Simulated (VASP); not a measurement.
# Nb16O (a cell with a defect) in VASP: single point with PBE

Aim: the single point of Nb16O (a cell with a defect) with PBE.

All numbers are computed with VASP 6.6.1; they aren't measurements. Logs are shortened: lines on timing, memory, paths and dates and some standing lists are left out, and cuts for length are marked.

## 1. The cell of the first run

The cell holds a defect, 17 atoms: a = 6.685 Å, b = 6.685 Å, c = 6.685 Å, α = 90.00°, β = 90.00°, γ = 90.00°.

## 2. Single point, PBE

INCAR reads:

```
  PREC = Accurate
  ENCUT = 520
  EDIFF = 1E-6
  ISMEAR = -1
  SIGMA = 0.5
  LREAL = F
  LASPH = T
  NELM = 120
  ALGO = Normal
  ISIF = 2
  LWAVE = F
  LCHARG = T
  GGA = PE
  LELF = T
  LVHAR = T
  NBANDS = 121
  GGA_COMPAT = F
```

KPOINTS reads:

```
Automatic mesh
0
Gamma
  3 3 3
```

POSCAR reads:

```
Nb16O
1.0
    6.6851643200      0.0000000000      0.0000000000
    0.0000000000      6.6851643200      0.0000000000
    0.0000000000      0.0000000000      6.6851643200
Nb O
16 1
Direct
   -0.0045523189     -0.0122849636      0.0006025282
    0.2499757553      0.2331911267      0.2298446121
   -0.0052776564     -0.0140828251      0.5006007092
    0.2499895171      0.2332600854      0.7714205296
   -0.0001899729      0.4928424856      0.0006659522
    0.2501103817      0.7500288340      0.2454811761
   -0.0205824410      0.5029106001      0.5007012303
    0.2501616894      0.7501953221      0.7559196391
    0.5043057790     -0.0120752454      0.0006506946
    0.7498939084      0.2429826587      0.2503105264
    0.5052263248     -0.0136968959      0.5006542607
    0.7499380359      0.2431132463      0.7509472856
    0.5004720662      0.4932794232      0.0007135202
    0.7501024298      0.7482275320      0.2463053892
    0.5206986445      0.5029650490      0.5007091583
    0.7501465574      0.7483124962      0.7551257917
    0.2499794949      0.3680392706      0.5006077397
```

Potentials or basis: VASP PAW PBE potentials, release 64 (Nb_sv, O).

Launch:

```
> cat potpaw_PBE.64/Nb_sv/POTCAR potpaw_PBE.64/O/POTCAR > POTCAR
> mpirun -np 1 vasp_std > vasp.out
```

OUTCAR:

```text
PREC = Accurate
   ENCUT = 520
   EDIFF = 1E-6
   ISMEAR = -1
   LREAL = F
   LASPH = T
   NELM = 120
   ISIF = 2
   GGA = PE

 ion  position               nearest neighbor table
   1  0.995  0.988  0.001-   2 2.82   4 2.82  16 2.82  14 2.82   8 2.85   6 2.85  10 2.90  12 2.90

   2  0.250  0.233  0.230-  17 2.02   9 2.82   1 2.82   5 2.86  13 2.86  11 2.99   3 2.99
   3  0.995  0.986  0.501-  14 2.84  16 2.84   6 2.88   8 2.88  10 2.90  12 2.90   2 2.99   4 2.99

   4  0.250  0.233  0.771-  17 2.02   9 2.82   1 2.82   5 2.86  13 2.86  11 2.99   3 2.99
   5  1.000  0.493  0.001-   2 2.86   4 2.86  12 2.89  10 2.89  16 2.90  14 2.90   6 2.90   8 2.90

   6  0.250  0.750  0.245-   9 2.85   1 2.85   3 2.88  11 2.88  13 2.90   5 2.90  15 2.99   7 2.99

   7  0.979  0.503  0.501-  17 2.02  14 2.82  16 2.82  12 2.86  10 2.86   6 2.99   8 2.99
   8  0.250  0.750  0.756-   9 2.84   1 2.85  11 2.88   3 2.88  13 2.90   5 2.90  15 2.99   7 2.99

   9  0.504  0.988  0.001-   2 2.82   4 2.82  16 2.82  14 2.82   8 2.84   6 2.85  10 2.90  12 2.90

  10  0.750  0.243  0.250-  15 2.86   7 2.86  13 2.89   5 2.89   9 2.90   1 2.90  11 2.90   3 2.90

  11  0.505  0.986  0.501-  14 2.85  16 2.85   8 2.88   6 2.88  10 2.90  12 2.90   2 2.99   4 2.99

  12  0.750  0.243  0.751-  15 2.86   7 2.86   5 2.89  13 2.89   9 2.90   1 2.90  11 2.90   3 2.90

  13  0.500  0.493  0.001-   2 2.86   4 2.86  10 2.89  12 2.89  14 2.90  16 2.90   6 2.90   8 2.90

  14  0.750  0.748  0.246-   7 2.82  15 2.82   1 2.82   9 2.82   3 2.84  11 2.85  13 2.90   5 2.90

  15  0.521  0.503  0.501-  17 2.02  14 2.82  16 2.82  12 2.86  10 2.86   6 2.99   8 2.99
  16  0.750  0.748  0.755-   7 2.82  15 2.82   1 2.82   9 2.82   3 2.84  11 2.85  13 2.90   5 2.90

  17  0.250  0.368  0.501-   7 2.02  15 2.02   2 2.02   4 2.02

  LATTYP: Found a simple cubic cell.
 ALAT       =     6.6851643200

  Lattice vectors:

 A1 = (   6.6851643200,   0.0000000000,   0.0000000000)
 A2 = (   0.0000000000,   6.6851643200,   0.0000000000)
 A3 = (   0.0000000000,   0.0000000000,   6.6851643200)

Analysis of symmetry for initial positions (statically):
=====================================================================
 Subroutine PRICEL returns:
 Original cell was already a primitive cell.

 Routine SETGRP: Setting up the symmetry group for a
 simple cubic supercell.

 Subroutine GETGRP returns: Found  1 space group operations
 (whereof  1 operations were pure point group operations)
 out of a pool of 48 trial point group operations.

The static configuration has the point symmetry C_1 .

Analysis of symmetry for dynamics (positions and initial velocities):
=====================================================================
 Subroutine PRICEL returns:
 Original cell was already a primitive cell.

 Routine SETGRP: Setting up the symmetry group for a
 simple cubic supercell.

 Subroutine GETGRP returns: Found  1 space group operations
 (whereof  1 operations were pure point group operations)
 out of a pool of 48 trial point group operations.

The dynamic configuration has the point symmetry C_1 .

 Subroutine INISYM returns: Found  1 space group operations
 (whereof  1 operations are pure point group operations),
 and found     1 'primitive' translations

----------------------------------------------------------------------------------------

                                     Primitive cell

  volume of cell :     298.7695

  direct lattice vectors                    reciprocal lattice vectors
     6.685164320  0.000000000  0.000000000     0.149584954  0.000000000  0.000000000
     0.000000000  6.685164320  0.000000000     0.000000000  0.149584954  0.000000000
     0.000000000  0.000000000  6.685164320     0.000000000  0.000000000  0.149584954

  length of vectors
     6.685164320  6.685164320  6.685164320     0.149584954  0.149584954  0.149584954

  position of ions in fractional coordinates (direct lattice)
     0.995447681  0.987715036  0.000602528
     0.249975755  0.233191127  0.229844612
     0.994722344  0.985917175  0.500600709
     0.249989517  0.233260085  0.771420530
     0.999810027  0.492842486  0.000665952
     0.250110382  0.750028834  0.245481176
[... 9 lines left out ...]
     0.750146557  0.748312496  0.755125792
     0.249979495  0.368039271  0.500607740

  ion indices of the primitive-cell ions
   primitive index   ion index
                 1           1
                 2           2
                 3           3
                 4           4
                 5           5
                 6           6
[... 9 lines left out ...]
                16          16
                17          17

----------------------------------------------------------------------------------------

 KPOINTS: Automatic mesh

Automatic generation of k-mesh.
 Grid dimensions read from file:
 generate k-points for:    3    3    3

 Generating k-lattice:

  Cartesian coordinates                     Fractional coordinates (reciprocal lattice)
     0.049861651  0.000000000  0.000000000     0.333333333  0.000000000  0.000000000
     0.000000000  0.049861651  0.000000000     0.000000000  0.333333333  0.000000000
     0.000000000  0.000000000  0.049861651     0.000000000  0.000000000  0.333333333

  Length of vectors
     0.049861651  0.049861651  0.049861651

  Shift w.r.t. Gamma in fractional coordinates (k-lattice)
     0.000000000  0.000000000  0.000000000

 Subroutine IBZKPT returns following result:
 ===========================================

 Found     14 irreducible k-points:

 Following reciprocal coordinates:
            Coordinates               Weight
  0.000000  0.000000  0.000000      1.000000
  0.333333  0.000000  0.000000      2.000000
  0.000000  0.333333  0.000000      2.000000
  0.000000  0.000000  0.333333      2.000000
  0.333333  0.333333  0.000000      2.000000
  0.000000  0.333333  0.333333      2.000000
  0.333333  0.000000  0.333333      2.000000
 -0.333333  0.333333  0.000000      2.000000
 -0.333333  0.000000  0.333333      2.000000
  0.000000 -0.333333  0.333333      2.000000
  0.333333  0.333333  0.333333      2.000000
 -0.333333  0.333333  0.333333      2.000000
 -0.333333 -0.333333  0.333333      2.000000
  0.333333 -0.333333  0.333333      2.000000
   k-points           NKPTS =     14   k-points in BZ     NKDIM =     14   number of bands    NBANDS=    121
   number of dos      NEDOS =    301   number of ions     NIONS =     17
   total plane-waves  NPLWV = 125000
   dimension x,y,z NGX =    50 NGY =   50 NGZ =   50
   dimension x,y,z NGXF=   100 NGYF=  100 NGZF=  100
   ions per type =              16   1
   NGX,Y,Z   is equivalent  to a cutoff of  12.43, 12.43, 12.43 a.u.
   NGXF,Y,Z  is equivalent  to a cutoff of  24.87, 24.87, 24.87 a.u.
 SYSTEM =  unknown system
   PREC   = accura    normal or accurate (medium, high low for compatibility)
   ISTART =      0    job   : 0-new  1-cont  2-samecut
   ICHARG =      2    charge: 1-file 2-atom 10-const
   ISPIN  =      1    spin polarized calculation?
   LNONCOLLINEAR =      F non collinear calculations
   LSORBIT =      F    spin-orbit coupling
   LASPH  =      T    aspherical Exc in radial PAW
   ENCUT  =  520.0 eV  38.22 Ry    6.18 a.u.  12.43 12.43 12.43*2*pi/ulx,y,z
   NELM   =    120;   NELMIN=  2; NELMDL= -5     # of ELM steps
   EDIFF  = 0.1E-05   stopping-criterion for ELM
   LREAL  =      F    real-space projection
   EDIFFG = 0.1E-04   stopping-criterion for IOM
   NSW    =      0    number of steps for IOM
   IBRION =     -1    ionic relax: 0-MD 1-quasi-New 2-CG
   NFREE  =      0    steps in history (QN), initial steepest desc. (CG)
   ISIF   =      2    stress and relaxation
   ISYM   =      2    0-nonsym 1-usesym 2-fastsym
   POTIM  = 0.5000    time-step for ionic-motion
   TEBEG  =    0.0;   TEEND  =   0.0 temperature during run
   PSTRESS=    0.0 pullay stress
   NELECT =     214.0000    total number of electrons
   NUPDOWN=      -1.0000    fix difference up-down
   EMIN   =  10.00;   EMAX   =-10.00  energy-range for DOS
   EFERMI =   0.00;   METHOD = LEGACY
   ISMEAR =    -1;   SIGMA  =   0.50  broadening in eV -4-tet -1-fermi 0-gaus
   EFERMI_NEDOS =   21; number of points for ismear=-14 and -15
   IALGO  =     38    algorithm
   IMIX   =      4    mixing-type and parameters
     AMIX     =   0.40;   BMIX     =  1.00
     AMIX_MAG =   1.60;   BMIX_MAG =  1.00
  volume/ion in A,a.u.               =      17.57       118.60
  Fermi-wavevector in a.u.,A,eV,Ry     =   1.464763  2.768001 29.191713  2.145530
  Thomas-Fermi vector in A             =   2.580700
   LORBIT       =      0    0 simple, 1 ext, 2 COOP (PROOUT), +10 PAW based schemes
   GGA     = PE    functional components
   LHFCALC =     F    Hartree Fock is set to
   AEXX    =    0.0000 exact exchange contribution
   IVDW    =     0    specifies the selected vdW correction
   LEPSILON=     F    determine dielectric tensor
   LRPA    =     F    only Hartree local field effects (RPA)
 non-spin polarized calculation
  energy-cutoff  :      520.00
  volume of cell :      298.77
 maximum number of plane-waves:      8121
 NGX is ok and might be reduce to    50
   NGX = 25   NGY = 25   NGZ = 25

 number of electron     213.9999997 magnetization

 Free energy of the ion-electron system (eV)
  ---------------------------------------------------
  ext. energy  EPLUGINS =         0.00000000
  ---------------------------------------------------
  free energy    TOTEN  =      -178.46662279 eV

  energy without entropy =     -164.72804517  energy(sigma->0) =     -171.59733398

 E-fermi :  11.2294     XC(G=0): -12.4186

 val. band max:       11.2177323901   @ k =   0.3333   0.3333   0.0000
 cond. band min:      11.2351663792   @ k =   0.0000   0.0000   0.0000
 fundamental gap:      0.0174339891
 Fermi energy:        11.2293571859

 k-point     1 :       0.0000    0.0000    0.0000
  band No.  band energies     occupation
      1     -43.5602      2.00000
      2     -43.4870      2.00000
      3     -43.4673      2.00000
      4     -43.4666      2.00000
      5     -43.3319      2.00000
      6     -43.2460      2.00000
[... 111 lines left out ...]
    118      12.9433      0.06287
    119      13.0488      0.05121
[... 1584 lines left out ...]
    118      13.1648      0.04083
    119      13.2498      0.03456
 [bands above 119 left out]

------------------------ aborting loop because EDIFF is reached ----------------------------------------

  FORCE on cell =-STRESS in cart. coord.  units (eV):
  Direction    XX          YY          ZZ          XY          YZ          ZX
  --------------------------------------------------------------------------------------
  -------------------------------------------------------------------------------------
  Total       10.3621284      8.3782855     10.3726101     -0.0162902      0.0008576     -0.0031527
  in kB       55.5678113     44.9292821     55.6240206     -0.0873578      0.0045988     -0.0169067
  external PRESSURE =      52.0403714 kB  Pullay stress =       0.0000000 kB

 VOLUME and BASIS-vectors are now :
 -----------------------------------------------------------------------------
  energy-cutoff  :      520.00
  volume of cell :      298.77
      direct lattice vectors                 reciprocal lattice vectors
     6.685164320  0.000000000  0.000000000     0.149584954  0.000000000  0.000000000
     0.000000000  6.685164320  0.000000000     0.000000000  0.149584954  0.000000000
     0.000000000  0.000000000  6.685164320     0.000000000  0.000000000  0.149584954

 POSITION                                       TOTAL-FORCE (eV/Angst)
 -----------------------------------------------------------------------------------
      6.65473      6.60304      0.00403         0.012146      0.006111      0.003683
      1.67113      1.55892      1.53655        -0.001778      0.023277      0.040755
      6.64988      6.59102      3.34660         0.004540      0.004550      0.002640
      1.67122      1.55938      5.15707        -0.001101      0.022936     -0.039153
      6.68389      3.29473      0.00445        -0.008195      0.009070      0.000111
      1.67203      5.01407      1.64108        -0.003207      0.005578     -0.001114
[... 9 lines left out ...]
      5.01485      5.00259      5.04814        -0.007534     -0.001279     -0.005699
      1.67115      2.46040      3.34664         0.011361     -0.009760     -0.000342
 -----------------------------------------------------------------------------------
    total drift:                                0.000030      0.000511      0.000038

  FREE ENERGIE OF THE ION-ELECTRON SYSTEM (eV)
  ---------------------------------------------------
  free  energy   TOTEN  =      -178.4666227873 eV

  energy  without entropy=     -164.7280451667  energy(sigma->0) =     -171.59733398
```

Run time: 57 min. Hardware: 1 thread of Intel Xeon 8259CL, shared host; peak memory 0.57 GiB.

Results:

```yaml
Free_energy: -178.4666 eV
Pressure: 5.2 GPa
Largest_force: 0.047 eV/Å
Band_gap_on_the_k_mesh: zero (bands 107 and 108 overlap by 1.16 eV)
```

Forces in eV/Å, atoms in the order of the input:
```
Nb   0.012  0.006  0.004
Nb  -0.002  0.023  0.041
Nb   0.005  0.005  0.003
Nb  -0.001  0.023 -0.039
Nb  -0.008  0.009  0.000
Nb  -0.003  0.006 -0.001
Nb   0.024 -0.020 -0.001
Nb  -0.006 -0.002 -0.002
Nb   0.008 -0.004  0.001
Nb   0.006  0.007 -0.001
Nb   0.000 -0.013  0.000
Nb   0.004  0.001  0.004
Nb  -0.002 -0.012 -0.002
Nb  -0.005  0.002  0.000
Nb  -0.034 -0.020  0.000
Nb  -0.008 -0.001 -0.006
O    0.011 -0.010  0.000
```

Stress tensor (GPa, compression positive):
```
 5.56 -0.01  0.00
-0.01  4.49  0.00
 0.00  0.00  5.56
```

Caveat: so wide a smearing shifts energies and pressures.

The «fundamental gap» in VASP's log is the distance between the sampled levels on either side of the Fermi energy, which even a metal has on a finite mesh.

Refining the calculation:

The output of the VASP run above holds a warning:

```
Your highest band is occupied at some k-points! Unless you are
performing a calculation for an insulator or semiconductor, without
unoccupied bands, you have included TOO FEW BANDS!! Please increase
the parameter NBANDS in file INCAR to ensure that the highest band
is unoccupied at all k-points. It is always recommended to include
a few unoccupied bands to accelerate the convergence of
molecular-dynamics runs (even for insulators or semiconductors),
since the presence of unoccupied bands improves wavefunction
prediction and helps to suppress 'band-crossings'.
```

With 121 bands the highest one wasn't always empty. A run without an empty band can't tell whether further states should be occupied, and if they should, its results are off.

So the calculation was run again with this line in the INCAR, all else as before:

```
NBANDS = 170
```

The warning no longer appears.

|  | first run | second run |
| --- | --- | --- |
| energy per atom, σ → 0 (eV) | -10.0940 | -10.0822 |
| pressure (GPa) | 5.20 | 5.47 |
| largest force on an atom (eV/Å) | 0.047 | 0.044 |

With the change the energy per atom rises by 0.0118 eV and the pressure rises by 0.27 GPa. As far as this setting goes, the second run's values are the better ones. The other settings and the input cell are as before, and weren't tested.

Both runs used VASP 6.6.1, the later one in a build with local bug fixes that don't change this comparison. The second took 14 min on one core of an Intel Xeon 6975P-C, on a shared host.
